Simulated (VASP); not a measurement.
# CdS (Fm-3m) in VASP: G0W0 quasiparticle levels with PBEsol

Aim: the G0W0 quasiparticle levels of CdS with PBEsol.

All numbers are computed with VASP 6.6.1; they aren't measurements. Logs are shortened: lines on timing, memory, paths and dates and some standing lists are left out, and cuts for length are marked.

### 1 The cell of the first run

It takes space group Fm-3m (No. 225, cubic). Conventional cell: a = 5.506 Å, b = 5.506 Å, c = 5.506 Å, α = 90.00°, β = 90.00°, γ = 90.00°. Cd (site symmetry m-3m) has 6 S at 2.75 Å within 3.6 Å. Within 3.6 Å of S (site symmetry m-3m) lie 6 Cd at 2.75 Å.

### 2 G0W0 quasiparticle levels, PBEsol

The input, POSCAR:

```
CdS
1.0
    0.0000000000      2.7532440000      2.7532440000
    2.7532440000      0.0000000000      2.7532440000
    2.7532440000      2.7532440000      0.0000000000
Cd S
1 1
Direct
    0.0000000000      0.0000000000      0.0000000000
    0.5000000000      0.5000000000      0.5000000000
```

The input, INCAR.step1:

```
SYSTEM = CdS
ALGO = Normal
EDIFF = 1E-8
ENCUT = 500
GGA = PS
ISMEAR = 0
LASPH = .True.
LCHARG = .False.
LREAL = .False.
LWAVE = .True.
NELM = 80
PREC = Accurate
SIGMA = 0.01
```

The input, INCAR.step2:

```
SYSTEM = CdS
ALGO = Exact
EDIFF = 1E-8
ENCUT = 500
GGA = PS
ISMEAR = 0
ISTART = 1
LASPH = .True.
LCHARG = .False.
LOPTICS = .True.
LREAL = .False.
LWAVE = .True.
NBANDS = 133
NELM = 1
PREC = Accurate
SIGMA = 0.01
```

The input, INCAR.step3:

```
SYSTEM = CdS
ALGO = EVGW0
EDIFF = 1E-8
ENCUT = 500
ENCUTGW = 120.0
GGA = PS
ISMEAR = 0
ISTART = 1
LASPH = .True.
LCHARG = .False.
LREAL = .False.
LWAVE = .False.
NBANDS = 133
NBANDSGW = 17
NELMGW = 1
NOMEGA = 96
OMEGAMAX = 20
PREC = Accurate
PRECFOCK = Fast
SIGMA = 0.01
```

The input, KPOINTS:

```
k-points
0
Gamma
  6 6 6
  0 0 0
```

Potentials or basis: VASP PAW PBE potentials, release 64 (Cd_GW, S_GW).

On the command line:

```bash
$ cat potpaw_PBE.64/Cd_GW/POTCAR potpaw_PBE.64/S_GW/POTCAR > POTCAR
$ cp INCAR.step1 INCAR
$ mpirun -np 1 vasp_std > vasp.out
$ cp INCAR.step2 INCAR
$ mpirun -np 1 vasp_std > vasp.out
$ cp INCAR.step3 INCAR
$ mpirun -np 1 vasp_std > vasp.out
```

OUTCAR:

```text
SYSTEM = CdS
   EDIFF = 1E-8
   ENCUT = 500
   ENCUTGW = 120.0
   GGA = PS
   ISMEAR = 0
   ISTART = 1
   LASPH = .True.
   LREAL = .False.
   NELMGW = 1
   PREC = Accurate
   PRECFOCK = Fast

 ion  position               nearest neighbor table
   1  0.000  0.000  0.000-   2 2.75   2 2.75   2 2.75   2 2.75   2 2.75   2 2.75
   2  0.500  0.500  0.500-   1 2.75   1 2.75   1 2.75   1 2.75   1 2.75   1 2.75

  LATTYP: Found a face centered cubic cell.
 ALAT       =     5.5064880000

  Lattice vectors:

 A1 = (   0.0000000000,   2.7532440000,   2.7532440000)
 A2 = (   2.7532440000,   0.0000000000,   2.7532440000)
 A3 = (   2.7532440000,   2.7532440000,   0.0000000000)

Analysis of symmetry for initial positions (statically):
=====================================================================
 Subroutine PRICEL returns:
 Original cell was already a primitive cell.

 Routine SETGRP: Setting up the symmetry group for a
 face centered cubic supercell.

 Subroutine GETGRP returns: Found 48 space group operations
 (whereof 48 operations were pure point group operations)
 out of a pool of 48 trial point group operations.

The static configuration has the point symmetry O_h .

Analysis of symmetry for dynamics (positions and initial velocities):
=====================================================================
 Subroutine PRICEL returns:
 Original cell was already a primitive cell.

 Routine SETGRP: Setting up the symmetry group for a
 face centered cubic supercell.

 Subroutine GETGRP returns: Found 48 space group operations
 (whereof 48 operations were pure point group operations)
 out of a pool of 48 trial point group operations.

The dynamic configuration has the point symmetry O_h .

 Subroutine INISYM returns: Found 48 space group operations
 (whereof 48 operations are pure point group operations),
 and found     1 'primitive' translations

----------------------------------------------------------------------------------------

                                     Primitive cell

  volume of cell :      41.7411

  direct lattice vectors                    reciprocal lattice vectors
     0.000000000  2.753244000  2.753244000    -0.181603955  0.181603955  0.181603955
     2.753244000  0.000000000  2.753244000     0.181603955 -0.181603955  0.181603955
     2.753244000  2.753244000  0.000000000     0.181603955  0.181603955 -0.181603955

  length of vectors
     3.893675005  3.893675005  3.893675005     0.314547277  0.314547277  0.314547277

  position of ions in fractional coordinates (direct lattice)
     0.000000000  0.000000000  0.000000000
     0.500000000  0.500000000  0.500000000

  ion indices of the primitive-cell ions
   primitive index   ion index
                 1           1
                 2           2

----------------------------------------------------------------------------------------

 KPOINTS: k-points

Automatic generation of k-mesh.
 Grid dimensions read from file:
 generate k-points for:    6    6    6

 Generating k-lattice:

  Cartesian coordinates                     Fractional coordinates (reciprocal lattice)
    -0.030267326  0.030267326  0.030267326     0.166666667  0.000000000  0.000000000
     0.030267326 -0.030267326  0.030267326     0.000000000  0.166666667  0.000000000
     0.030267326  0.030267326 -0.030267326     0.000000000  0.000000000  0.166666667

  Length of vectors
     0.052424546  0.052424546  0.052424546

  Shift w.r.t. Gamma in fractional coordinates (k-lattice)
     0.000000000  0.000000000  0.000000000

 Subroutine IBZKPT returns following result:
 ===========================================

 Found     16 irreducible k-points:

 Following reciprocal coordinates:
            Coordinates               Weight
  0.000000  0.000000  0.000000      1.000000
  0.166667  0.000000  0.000000      8.000000
  0.333333  0.000000  0.000000      8.000000
  0.500000  0.000000  0.000000      4.000000
  0.166667  0.166667  0.000000      6.000000
  0.333333  0.166667  0.000000     24.000000
[... 8 lines left out ...]
 -0.333333  0.333333  0.166667     24.000000
 -0.333333  0.500000  0.166667     12.000000
   k-points           NKPTS =     16   k-points in BZ     NKDIM =    216   number of bands    NBANDS=    133
   number of dos      NEDOS =    301   number of ions     NIONS =      2
   total plane-waves  NPLWV =  21952
   dimension x,y,z NGX =    28 NGY =   28 NGZ =   28
   dimension x,y,z NGXF=    56 NGYF=   56 NGZF=   56
   ions per type =               1   1
   NGX,Y,Z   is equivalent  to a cutoff of  11.95, 11.95, 11.95 a.u.
   NGXF,Y,Z  is equivalent  to a cutoff of  23.91, 23.91, 23.91 a.u.
 SYSTEM =  CdS
   PREC   = accura    normal or accurate (medium, high low for compatibility)
   ISTART =      1    job   : 0-new  1-cont  2-samecut
   ICHARG =      0    charge: 1-file 2-atom 10-const
   ISPIN  =      1    spin polarized calculation?
   LNONCOLLINEAR =      F non collinear calculations
   LSORBIT =      F    spin-orbit coupling
   LASPH  =      T    aspherical Exc in radial PAW
   ENCUT  =  500.0 eV  36.75 Ry    6.06 a.u.   7.10  7.10  7.10*2*pi/ulx,y,z
   NELM   =     60;   NELMIN=  2; NELMDL=  0     # of ELM steps
   EDIFF  = 0.1E-07   stopping-criterion for ELM
   LREAL  =      F    real-space projection
   EDIFFG = 0.1E-06   stopping-criterion for IOM
   NSW    =      0    number of steps for IOM
   IBRION =     -1    ionic relax: 0-MD 1-quasi-New 2-CG
   NFREE  =      0    steps in history (QN), initial steepest desc. (CG)
   ISIF   =      0    stress and relaxation
   ISYM   =      3    0-nonsym 1-usesym 2-fastsym
   POTIM  = 0.5000    time-step for ionic-motion
   TEBEG  =    0.0;   TEEND  =   0.0 temperature during run
   PSTRESS=    0.0 pullay stress
   NELECT =      18.0000    total number of electrons
   NUPDOWN=      -1.0000    fix difference up-down
   EMIN   =  10.00;   EMAX   =-10.00  energy-range for DOS
   EFERMI =   0.00;   METHOD = LEGACY
   ISMEAR =     0;   SIGMA  =   0.01  broadening in eV -4-tet -1-fermi 0-gaus
   EFERMI_NEDOS =   21; number of points for ismear=-14 and -15
   IALGO  =     38    algorithm
   IMIX   =      4    mixing-type and parameters
     AMIX     =   0.40;   BMIX     =  1.00
     AMIX_MAG =   1.60;   BMIX_MAG =  1.00
  volume/ion in A,a.u.               =      20.87       140.84
  Fermi-wavevector in a.u.,A,eV,Ry     =   1.236833  2.337275 20.813583  1.529755
  Thomas-Fermi vector in A             =   2.371425
   LORBIT       =      0    0 simple, 1 ext, 2 COOP (PROOUT), +10 PAW based schemes
   GGA     = PS    functional components
   LHFCALC =     T    Hartree Fock is set to
   PRECFOCK=fast      Normal, Fast or Accurate (Low or Medium for compatibility)
   ENCUT4O =  -1.0   cutoff for four orbital integrals eV
   NKREDX  =     1    reduce k-point grid by
   NKREDY  =     1    reduce k-point grid by
   NKREDZ  =     1    reduce k-point grid by
   AEXX    =    1.0000 exact exchange contribution
   HFSCREEN=    0.0000 screening length (either q_TF or 0.3 A-1)
   HFSCREENC=   0.0000 screening length for correlation (either q_TF or 0.3 A-1)
   ENCUTFOCK=  -1.0 apply spherical cutoff to Coloumb kernel
   IVDW    =     0    specifies the selected vdW correction
   LEPSILON=     F    determine dielectric tensor
   LRPA    =     F    only Hartree local field effects (RPA)
   LRPAFORCE           =     F    calculate RPA forces
   ENCUTGW             = 120.0    cutoff for response function in eV
   ENCUTGWSOFT         =  96.0    soft cutoff for Coulomb kernel in GW response function in eV
   ENCUTLF             =  -1.0    cutoff for local field effects
   NELMGW              =     1    number of iterations in solving QP/BSE equation
   NELMHF              =     1    number of iterations in the inner HF iteration
   NKREDLFX            =     1    NKREDLFY  =   1   NKREDLFZ  =   1
 non-spin polarized calculation
 Gauss-broadening in eV      SIGMA  =   0.01
  energy-cutoff  :      500.00
  volume of cell :       41.74
 maximum number of plane-waves:      1068
  NGX = 16; NGY = 16; NGZ = 16
   NGX = 15   NGY = 15   NGZ = 15
 maximum number of plane-waves:       137

 QP shifts <psi_nk| G(iteration)W_0 |psi_nk>: iteration 1
 for sc-GW calculations column KS-energies equals QP-energies in previous step
 and V_xc(KS)=  KS-energies - (<T + V_ion + V_H > + <T+V_H+V_ion>^1  + <V_x>^1)

 k-point   1 :       0.0000    0.0000    0.0000
  band No.  KS-energies  QP-energies   sigma(KS)   V_xc(KS)     V^pw_x(r,r')   Z            occupation Imag(sigma)

      1      -8.4695      -8.7021     -13.0550     -12.6751     -20.6041       0.6125       2.0000       1.1184
      2      -3.3489      -5.0944     -17.8780     -15.4061     -23.1723       0.7061       2.0000       0.1751
      3      -3.3489      -5.0944     -17.8780     -15.4061     -23.1723       0.7061       2.0000       0.1751
      4      -3.3489      -5.0944     -17.8780     -15.4061     -23.1723       0.7061       2.0000       0.1751
      5      -3.3489      -5.0944     -17.8780     -15.4061     -23.1723       0.7061       2.0000       0.1751
      6      -3.3489      -5.0944     -17.8780     -15.4061     -23.1723       0.7061       2.0000       0.1751
[... 9 lines left out ...]
     16      15.3750      15.7182      -9.9659     -10.4295      -3.7400       0.7404       0.0000      -0.4363
     17      15.3750      15.7182      -9.9659     -10.4295      -3.7400       0.7404       0.0000      -0.4363

 k-point   2 :       0.1667    0.0000    0.0000
  band No.  KS-energies  QP-energies   sigma(KS)   V_xc(KS)     V^pw_x(r,r')   Z            occupation Imag(sigma)

      1      -8.2414      -8.4790     -13.1685     -12.7904     -20.6504       0.6287       2.0000       1.1093
      2      -3.4265      -5.1463     -17.8171     -15.3805     -23.1880       0.7059       2.0000       0.2124
      3      -3.4265      -5.1463     -17.8171     -15.3805     -23.1880       0.7059       2.0000       0.2124
      4      -3.3750      -5.1095     -17.7479     -15.2867     -22.9909       0.7047       2.0000       0.1567
      5      -3.2997      -5.0531     -17.9055     -15.4223     -23.1654       0.7061       2.0000       0.1582
      6      -3.2997      -5.0531     -17.9055     -15.4223     -23.1654       0.7061       2.0000       0.1582
[... 9 lines left out ...]
     16      14.8999      15.1508      -9.1124      -9.4430      -3.2642       0.7589       0.0000      -0.3466
     17      17.7373      17.9282      -8.7281      -8.9785      -2.8596       0.7625       0.0000      -0.4236

 k-point   3 :       0.3333    0.0000    0.0000
  band No.  KS-energies  QP-energies   sigma(KS)   V_xc(KS)     V^pw_x(r,r')   Z            occupation Imag(sigma)
[... 253 lines left out ...]
      1      -7.4167      -7.7069     -14.0209     -13.5681     -21.3137       0.6408       2.0000       0.9464
      2      -3.5287      -5.1895     -17.5750     -15.2060     -22.9755       0.7011       2.0000       0.2316
      3      -3.3806      -5.0850     -17.5856     -15.1688     -22.8325       0.7052       2.0000       0.1814
      4      -3.3530      -5.0601     -17.6370     -15.2169     -22.8823       0.7054       2.0000       0.1755
      5      -3.1204      -4.8998     -18.1042     -15.5953     -23.3528       0.7092       2.0000       0.1529
      6      -2.8778      -4.5125     -17.8946     -15.5974     -23.2065       0.7116       2.0000       0.2263
[... 9 lines left out ...]
     16      18.5242      18.9697     -10.7490     -11.3437      -4.3764       0.7491       0.0000      -0.5949
     17      20.0926      20.4175      -9.6414     -10.0663      -3.2654       0.7648       0.0000      -0.7044

 k-point  16 :      -0.3333    0.5000    0.1667
  band No.  KS-energies  QP-energies   sigma(KS)   V_xc(KS)     V^pw_x(r,r')   Z            occupation Imag(sigma)

      1      -7.4723      -7.7923     -14.1102     -13.6090     -21.4102       0.6384       2.0000       0.9291
      2      -3.4331      -5.1501     -17.6082     -15.1683     -22.8419       0.7037       2.0000       0.1607
      3      -3.4134      -5.1061     -17.7766     -15.3711     -23.1807       0.7037       2.0000       0.2297
      4      -3.2337      -4.9774     -17.8460     -15.3805     -23.0818       0.7072       2.0000       0.1636
      5      -3.0849      -4.8696     -18.1486     -15.6352     -23.3983       0.7101       2.0000       0.1518
      6      -2.5813      -4.1853     -18.0135     -15.7748     -23.2937       0.7165       2.0000       0.2287
[... 9 lines left out ...]
     16      18.5105      18.9465     -10.9240     -11.5198      -4.4806       0.7320       0.0000      -0.5392
     17      19.5663      20.0711     -11.2585     -11.9219      -4.8111       0.7609       0.0000      -0.7668
```

It took 36 min on 1 thread of AMD EPYC 7R43 (Zen 3), shared host; peak memory 0.85 GiB.

Results:

```
Quasiparticle gap                                   : 0.87 eV
Least direct quasiparticle gap                      : 2.13 eV
Band gap of the starting levels on the mesh         : 0.12 eV
Least direct gap of the starting levels on the mesh : 1.43 eV
```

Caveat: screening cutoff and mesh are small and nothing is extrapolated, so the quasiparticle values aren't converged.

Refining the calculation:

The output of the VASP run above holds a warning:

```
Automatic setting of frequency mesh for GW failed. Frequency mesh
properly not suitable for determining QP energies. Consider
increasing number of kpoints.
```

The frequency grid, with NOMEGA = 96 and OMEGAMAX = 20, is too coarse for a Kohn–Sham gap of 0.12 eV. The warning speaks of k-points, but it appears when OMEGAMAX/NOMEGA is more than about half the Kohn–Sham gap, and a denser frequency grid ends it on the same k mesh.

The run was repeated with this line in the INCAR, all else as before:

```
NOMEGA = 352
```

The warning no longer appears. A third run, with NOMEGA = 528, tests whether that is enough.

|  | first run | second run | third run |
| --- | --- | --- | --- |
| quasiparticle gap (eV) | 0.87 | 0.89 | 0.88 |
| least direct quasiparticle gap (eV) | 2.13 | 2.13 | 2.12 |

Here the coarse grid did little harm: the three values of the gap lie within 0.02 eV, and those of the direct gap within 0.01 eV. That could only be known by checking. The k mesh, the bands and the response cutoff are unchanged, so this says nothing about their convergence.

All runs used VASP 6.6.1, the later ones in a build with local bug fixes that don't change this comparison. The second took 11 min on one core of an Intel Xeon 6975P-C, on a shared host.
